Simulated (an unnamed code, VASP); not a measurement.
**SnO2 (P4_2/mnm) in two plane-wave programs**

One calculation is typed for both programs; each brings its own data sets. How far apart do they land? The cell is taken from a series of runs on this material, whose earlier steps may have relaxed, scaled, displaced or heated it; both programs get it as it stands.

Method: plane waves, with VASP 6.6.1 beside it; HSE06, in the unnamed code.

### 1. Set-up

The structure is tetragonal, space group P4_2/mnm (No. 136). Conventional cell: a = 4.768 Å, b = 4.768 Å, c = 3.212 Å, α = 90.00°, β = 90.00°, γ = 90.00°. Sn has 6 O at 2.07 Å nearest. Nearest to O lie 3 Sn at 2.07 Å. Farther neighbours and most contacts between anions are not listed.

### 2. VASP: single point, HSE06

A single point takes one fixed geometry, so differences don't come from the geometry; what else differs is listed under the comparison.

Lines of VASP's logs that name or quote its potential files are left out.

The run reads the wave functions of an earlier VASP run, which isn't shown here.

INCAR

```
SYSTEM = SnO2
PREC = Accurate
ENCUT = 520
EDIFF = 1E-06
NELM = 100
ISMEAR = 0
SIGMA = 0.01
LREAL = .FALSE.
ALGO = Normal
LHFCALC = .TRUE.
AEXX = 0.25
GGA = PE
HFSCREEN = 0.208
LASPH = .TRUE.
NBANDS = 32
PRECFOCK = Fast
LORBIT = 11
LWAVE = .FALSE.
LCHARG = .FALSE.
ISIF = 2
ISYM = 0
```

POSCAR

```
SnO2
1.0
    4.7678118200      0.0000000000      0.0000000000
    0.0000000000      4.7678118200      0.0000000000
    0.0000000000      0.0000000000      3.2119026600
Sn O
2 4
Direct
    0.5000000000      0.5000000000      0.5000000000
    0.0000000000      0.0000000000      0.0000000000
    0.1937300000      0.8062700000      0.5000000000
    0.8062700000      0.1937300000      0.5000000000
    0.3062700000      0.3062700000      0.0000000000
    0.6937300000      0.6937300000      0.0000000000
```

KPOINTS

```
Automatic mesh
0
Gamma
2 2 3
0.25 0.25 0.25
```

Potentials, in the order of the species: Sn_d and O (PBE family, release 64).

The run is started by

```bash
export OMP_NUM_THREADS=4
mpirun -np 1 vasp_std
```

Numbers of over 12 decimals in the logs are rounded to 6 here.

The program printed:

```text
[banner, memory and clock lines left out]
running    1 mpi-ranks, on    1 nodes
 distrk:  each k-point on    1 cores,    1 groups
 distr:  one band on    1 cores,    1 groups
 Offloading initialized ...    1 GPUs detected
 POSCAR found type information on POSCAR SnO
 POSCAR found :  2 types and       6 ions
 LDA part: xc-table for (Slater+PW92), standard interpolation
|                                                                             |
|           W    W    AA    RRRRR   N    N  II  N    N   GGGG   !!!           |
|           W    W   A  A   R    R  NN   N  II  NN   N  G    G  !!!           |
|           W    W  A    A  R    R  N N  N  II  N N  N  G       !!!           |
|           W WW W  AAAAAA  RRRRR   N  N N  II  N  N N  G  GGG   !            |
|           WW  WW  A    A  R   R   N   NN  II  N   NN  G    G                |
|           W    W  A    A  R    R  N    N  II  N    N   GGGG   !!!           |
|                                                                             |
|     Your generating k-point grid is not commensurate with the symmetry      |
|     of the lattice. This can cause slow convergence with respect to         |
|     k-points for HF-type calculations.                                      |
|     Suggested SOLUTIONS:                                                    |
|      ) If not already the case, use automatic k-point generation,           |
|      ) and/or shift your grid to Gamma (G) (e.g. required for               |
|        hexagonal, fcc, and fcc-orthorhombic lattices).                      |
|      ) and/or set KBLOWUP = .FALSE.                                         |
|                                                                             |

 found WAVECAR, reading the header
 POSCAR, INCAR and KPOINTS ok, starting setup
 FFT: planning ... GRIDC
 FFT: planning ... GRID_SOFT
 FFT: planning ... GRID
 reading WAVECAR
 the WAVECAR file was read successfully
 initial charge from wavefunction
 entering main loop
       N       E                     dE             d eps       ncg     rms          rms(c)
DAV:   1    -0.473518172382E+02   -0.47352E+02   -0.11317E+00  3496   0.962E+00    0.136E+00
DAV:   2    -0.473747285908E+02   -0.22911E-01   -0.10247E-01  3840   0.247E+00    0.118E+00
DAV:   3    -0.473707144172E+02    0.40142E-02   -0.84102E-03  5184   0.108E+00    0.796E-01
DAV:   4    -0.473700213530E+02    0.69306E-03   -0.20120E-03  4736   0.359E-01    0.481E-01
DAV:   5    -0.473697043497E+02    0.31700E-03   -0.21019E-04  3776   0.145E-01    0.282E-01
DAV:   6    -0.473696023616E+02    0.10199E-03   -0.83402E-05  3808   0.812E-02    0.166E-01
DAV:   7    -0.473695725040E+02    0.29858E-04   -0.18038E-05  4832   0.454E-02    0.997E-02
DAV:   8    -0.473695638163E+02    0.86878E-05   -0.60061E-06  3896   0.295E-02    0.603E-02
DAV:   9    -0.473695618290E+02    0.19873E-05   -0.22692E-06  2968   0.177E-02    0.363E-02
DAV:  10    -0.473695615980E+02    0.23096E-06   -0.17368E-06  2792   0.122E-02
   1 F= -.47369562E+02 E0= -.47369562E+02  d E =-.731785E-36
```

Parts of OUTCAR (step 2):

```text
ion  position               nearest neighbor table
   1  0.500  0.500  0.500-   3 2.07   4 2.07   5 2.07   6 2.07   5 2.07   6 2.07   2 3.73   2 3.73
                             2 3.73   2 3.73   2 3.73   2 3.73   2 3.73   2 3.73
   2  0.000  0.000  0.000-   5 2.07   6 2.07   3 2.07   4 2.07   3 2.07   4 2.07   1 3.73   1 3.73
                             1 3.73   1 3.73   1 3.73   1 3.73   1 3.73   1 3.73
   3  0.194  0.806  0.500-   1 2.07   2 2.07   2 2.07
   4  0.806  0.194  0.500-   1 2.07   2 2.07   2 2.07
   5  0.306  0.306  0.000-   2 2.07   1 2.07   1 2.07
   6  0.694  0.694  0.000-   2 2.07   1 2.07   1 2.07

 Found     48 irreducible k-points:

   k-points           NKPTS =     48   k-points in BZ     NKDIM =     96   number of bands    NBANDS=     32

   dimension x,y,z NGX =    36 NGY =   36 NGZ =   24
   dimension x,y,z NGXF=    72 NGYF=   72 NGZF=   48

   ENCUT  =  520.0 eV  38.22 Ry    6.18 a.u.   8.86  8.86  5.97*2*pi/ulx,y,z

   NELECT =      52.0000    total number of electrons

 k-points in reciprocal lattice and weights: Automatic mesh
   0.12500000  0.12500000  0.08333333       0.021
  -0.12500000  0.12500000  0.08333333       0.021
  -0.12500000 -0.12500000  0.08333333       0.021
   0.12500000 -0.12500000  0.08333333       0.021
  -0.37500000  0.12500000  0.08333333       0.021
  -0.12500000 -0.37500000  0.08333333       0.021
   0.37500000 -0.12500000  0.08333333       0.021
   0.12500000  0.37500000  0.08333333       0.021
   0.37500000  0.12500000 -0.08333333       0.021
[...]
0.37500000  0.37500000 -0.25000000       0.021
  -0.37500000  0.37500000 -0.25000000       0.021

  exchange ACFDT corr.  =         0.00000000  see jH, gK, PRB 81, 115126

 average (electrostatic) potential at core
       1 -93.6750       2 -93.6750       3 -61.8736       4 -61.8736       5 -61.8736
       6 -61.8736

 E-fermi :   4.4828

 k-point     1 :       0.1250    0.1250    0.0833
  band No.  band energies     occupation
    ...
     22       3.2026      2.00000
     23       3.3387      2.00000
     24       3.5882      2.00000
     25       3.8799      2.00000
     26       4.3959      2.00000
     27       8.3889      0.00000
     28      12.4452      0.00000
     29      13.1848      0.00000
     30      13.1865      0.00000
     31      16.4787      0.00000
    ...

 k-point     2 :      -0.1250    0.1250    0.0833
  band No.  band energies     occupation
    ...
     22       3.2026      2.00000
     23       3.3387      2.00000
     24       3.5882      2.00000
     25       3.8799      2.00000
     26       4.3959      2.00000
     27       8.3889      0.00000
     28      12.4452      0.00000
     29      13.1848      0.00000
     30      13.1865      0.00000
     31      16.4787      0.00000
    ...

 k-point     3 :      -0.1250   -0.1250    0.0833
  band No.  band energies     occupation
    ...
     22       3.2026      2.00000
     23       3.3387      2.00000
     24       3.5882      2.00000
     25       3.8799      2.00000
     26       4.3959      2.00000
     27       8.3889      0.00000
     28      12.4452      0.00000
     29      13.1848      0.00000
     30      13.1865      0.00000
     31      16.4787      0.00000
    ...

  Total       -0.7467607     -0.7467683     -1.4535072      0.0000119      0.0000011      0.0000009
  in kB      -16.3866980    -16.3868648    -31.8953355      0.0002622      0.0000240      0.0000188
  external PRESSURE =     -21.5562994 kB  Pullay stress =       0.0000000 kB

  energy-cutoff  :      520.00
  volume of cell :       73.01
      direct lattice vectors                 reciprocal lattice vectors
     4.767811820  0.000000000  0.000000000     0.209739821  0.000000000  0.000000000
     0.000000000  4.767811820  0.000000000     0.000000000  0.209739821  0.000000000
     0.000000000  0.000000000  3.211902660     0.000000000  0.000000000  0.311341938

 POSITION                                       TOTAL-FORCE (eV/Angst)
 -----------------------------------------------------------------------------------
      2.38391      2.38391      1.60595        -0.000000      0.000000      0.000000
      0.00000      0.00000      0.00000        -0.000006     -0.000006     -0.000001
      0.92367      3.84414      1.60595        -0.010034      0.010037      0.000000
      3.84414      0.92367      1.60595         0.010037     -0.010035      0.000000
      1.46024      1.46024      0.00000         0.010037      0.010037      0.000001
      3.30757      3.30757      0.00000        -0.010034     -0.010034     -0.000001
 -----------------------------------------------------------------------------------
    total drift:                               -0.000009     -0.000007     -0.000002

  FREE ENERGIE OF THE ION-ELECTRON SYSTEM (eV)
  ---------------------------------------------------
  free  energy   TOTEN  =       -47.3695615980 eV

  energy  without entropy=      -47.3695615980  energy(sigma->0) =      -47.36956160

 total charge
# of ion       s       p       d       tot
------------------------------------------
    1        0.850   1.076  10.379  12.305
    2        0.850   1.076  10.379  12.305
    3        1.561   3.537   0.000   5.099
    4        1.561   3.537   0.000   5.099
    5        1.561   3.537   0.000   5.099
    6        1.561   3.537   0.000   5.099
--------------------------------------------------
tot          7.945  16.302  20.757  45.004

[... 3 further parts left out ...]
```

The run ends at a pressure of -2.16 GPa, with forces up to 0.014 eV/Å.

### Rerun: VASP summed other k points than those typed

The log of VASP's single point in step 2 has this warning:

```text
 -----------------------------------------------------------------------------
|                                                                             |
|           W    W    AA    RRRRR   N    N  II  N    N   GGGG   !!!           |
|           W    W   A  A   R    R  NN   N  II  NN   N  G    G  !!!           |
|           W    W  A    A  R    R  N N  N  II  N N  N  G       !!!           |
|           W WW W  AAAAAA  RRRRR   N  N N  II  N  N N  G  GGG   !            |
|           WW  WW  A    A  R   R   N   NN  II  N   NN  G    G                |
|           W    W  A    A  R    R  N    N  II  N    N   GGGG   !!!           |
|                                                                             |
|     Your generating k-point grid is not commensurate with the symmetry      |
|     of the lattice. This can cause slow convergence with respect to         |
|     k-points for HF-type calculations.                                      |
|     Suggested SOLUTIONS:                                                    |
|      ) If not already the case, use automatic k-point generation,           |
|      ) and/or shift your grid to Gamma (G) (e.g. required for               |
|        hexagonal, fcc, and fcc-orthorhombic lattices).                      |
|      ) and/or set KBLOWUP = .FALSE.                                         |
|                                                                             |
 -----------------------------------------------------------------------------
```

KPOINTS asks for a 2×2×3 mesh shifted by a quarter step, which is 12 points. The lattice's rotations don't map that mesh onto itself, and even with ISYM = 0 VASP adds its images, so it ran on 48 points. The two programs therefore didn't have the same mesh.

The rerun sets ISYM = -1, which keeps the points as typed. It starts from fresh semilocal orbitals, as the first run did. Changes to INCAR:

```diff
-ISYM = 0
+ISYM = -1
```

Started by `mpirun -np 32 vasp_std`, it ends with:

```text
DAV:   8    -0.474110269654E+02    0.85779E-05   -0.77214E-06  1408   0.276E-02    0.537E-02
DAV:   9    -0.474110249723E+02    0.19930E-05   -0.24464E-06  1344   0.153E-02    0.322E-02
DAV:  10    -0.474110246910E+02    0.28132E-06   -0.79633E-07  1280   0.870E-03
   1 F= -.47411025E+02 E0= -.47411025E+02  d E =-.319749E-40
```

The runs of the test:

| run | k points | energy (eV) | pressure (GPa) | largest force (eV/Å) |
| --- | --- | --- | --- | --- |
| first run | 48 | -47.3696 | -2.16 | 0.014 |
| rerun | 12 | -47.4110 | -2.32 | 0.017 |

The warning on the mesh is gone from the rerun's log. The first run was on 1 × NVIDIA H100 80GB HBM3 (shared with other runs) with 1 MPI rank × 4 threads of AMD EPYC 7R13 (Zen 3), shared host. The rerun used another build of VASP 6.6.1, on 32 MPI ranks of AMD EPYC (Zen 3) in a virtual machine, shared host.

The energy goes from -47.3696 to -47.4110 eV. The rerun's values are the ones to compare with the unnamed code's, although the first run had more k points.

(Continued in part 2 of 2.)

[Lines on the potential files, build, host, timing and source positions are cut from VASP's logs without a mark.]

[Logs are printed without paths, hosts, clocks, repeated set-up lines and the standing remarks that a program may print on its own settings, such as how far it seeks lower states.]

[Hosts, paths, dates, database ids (printed as entryN), source tags and the programs' standing remarks are cut or masked in the printed files.]

[VASP runs that did not converge can be left out without a line of their own.]
